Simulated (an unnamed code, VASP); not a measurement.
## One calculation of MgCdO, two programs

File INCAR:

```
SYSTEM = MgCdO
PREC = Accurate
ENCUT = 600
EDIFF = 1E-7
ISMEAR = 0
SIGMA = 0.1
LREAL = .False.
LASPH = .True.
NELM = 120
ALGO = Normal
ISIF = 3
LWAVE = .False.
LCHARG = .False.
GGA = PE
IBRION = 2
NSW = 90
EDIFFG = -0.04
GGA_COMPAT = .False.
NELMIN = 4
```

KPOINTS

```
Automatic mesh
0
Gamma
  6 6 4
  0 0 0
```

Contents of POSCAR:

```
MgCdO
1.0
    3.2278556000      0.0000000000      0.0000000000
    0.0000000000      3.2278556000      0.0000000000
    0.0000000000      0.0000000000      4.4375386800
Mg Cd O
1 1 1
Direct
    0.0000000000      0.0000000000      0.5000000000
    0.0000000000      0.0000000000      0.0000000000
    0.5000000000      0.5000000000      0.0000000000
```

Input for the unnamed code:

```yaml
crystal:
  lattice:
    - [3.2278556, 0.0, 0.0]
    - [0.0, 3.2278556, 0.0]
    - [0.0, 0.0, 4.43753868]
  atoms:
    - { symbol: Mg, position: [0.0, 0.0, 0.5] }
    - { symbol: Cd, position: [0.0, 0.0, 0.0] }
    - { symbol: O, position: [0.5, 0.5, 0.0] }
basis:
  ecutwfc: 420
kpoints:
  mp_grid: { grid: [6, 6, 4] }
hamiltonian:
  xc: pbe
scf:
  occupations: { method: gaussian, width: 0.1 }
  lower_state_search: "off"
output:
  forces: true
  stress: true
  eigenvalues: true
relax:
  adjacent_minimum: "off"
  f_tol: 0.04
  max_steps: 70
  cell: { stress_tol: 0.4 }
```

Change from the starting cell: species swapped into the TiOF type (P4/mmm, No. 123).

Alike in both runs: task relaxation of cell and atoms; functional PBE; k mesh 6 × 6 × 4; occupations gaussian, width 0.1 eV; no spin polarisation.

|  | VASP | unnamed code |
| --- | --- | --- |
| version | VASP 6.6.1 | unnamed code |
| potentials or method | VASP PAW PBE potentials, release 64 (Mg_sv, Cd_sv_GW, O), cutoff 600 eV | scalar-relativistic, plane waves, PAW |
| valence electrons in the cell | 36 | 36 |

|  | VASP | unnamed code | unnamed code less VASP |
| --- | --- | --- | --- |
| gap on the k mesh at the Fermi level, each at its own relaxed structure (eV) | none | none | - |
| relaxed volume (Å³/atom) | 18.76 | 22.49 | +3.728 |
| relaxed cell length with the largest relative difference (Å) | 5.551 | 6.704 | +1.1529 |

A gap of «none» marks a metal or a gap that the smearing closes. One of these differences is far larger than is usual between the two programs; its cause wasn't traced.

Noted on VASP's run: the cutoff is short for stress, so the pressure is rough; the volume moved by over 15 % at a fixed basis, so the end points are rough.

Refining the calculation:

There is a fault in the input of the VASP run above. ENCUT = 600 eV leaves little margin over the default cutoff (ENMAX) of the Mg_sv potential. An incomplete basis shows most in the stress, where it acts as a false pressure (Pulay stress), and so also in a relaxed cell. The usual choice for stresses is about 1.3 times the largest ENMAX.

The run was repeated with this line in the INCAR, and nothing else changed:

```
ENCUT = 650
```

|  | first run | second run |
| --- | --- | --- |
| relaxed volume per atom (Å³) | 18.76 | 19.30 |
| relaxed length of the third cell vector (Å) | 5.551 | 5.712 |

With the change the relaxed volume per atom grows by 0.54 Å³ (2.9 %). As far as this setting goes, the second run's values are the better ones. But the second run ends far from its input cell, whose plane waves it kept, so it should be relaxed again from there. The other settings and the input cell are as before, and weren't tested.

Both runs used VASP 6.6.1, the later one in a build with local bug fixes that don't change this comparison.

Launch commands:

- VASP: `mpirun -np 1 vasp_std > vasp.out`
- unnamed code: `dft run input.yaml --threads 1 --pin off --max-ram 2560MiB --backend cpu --events-out ev --progress --plain --runs-dir out`
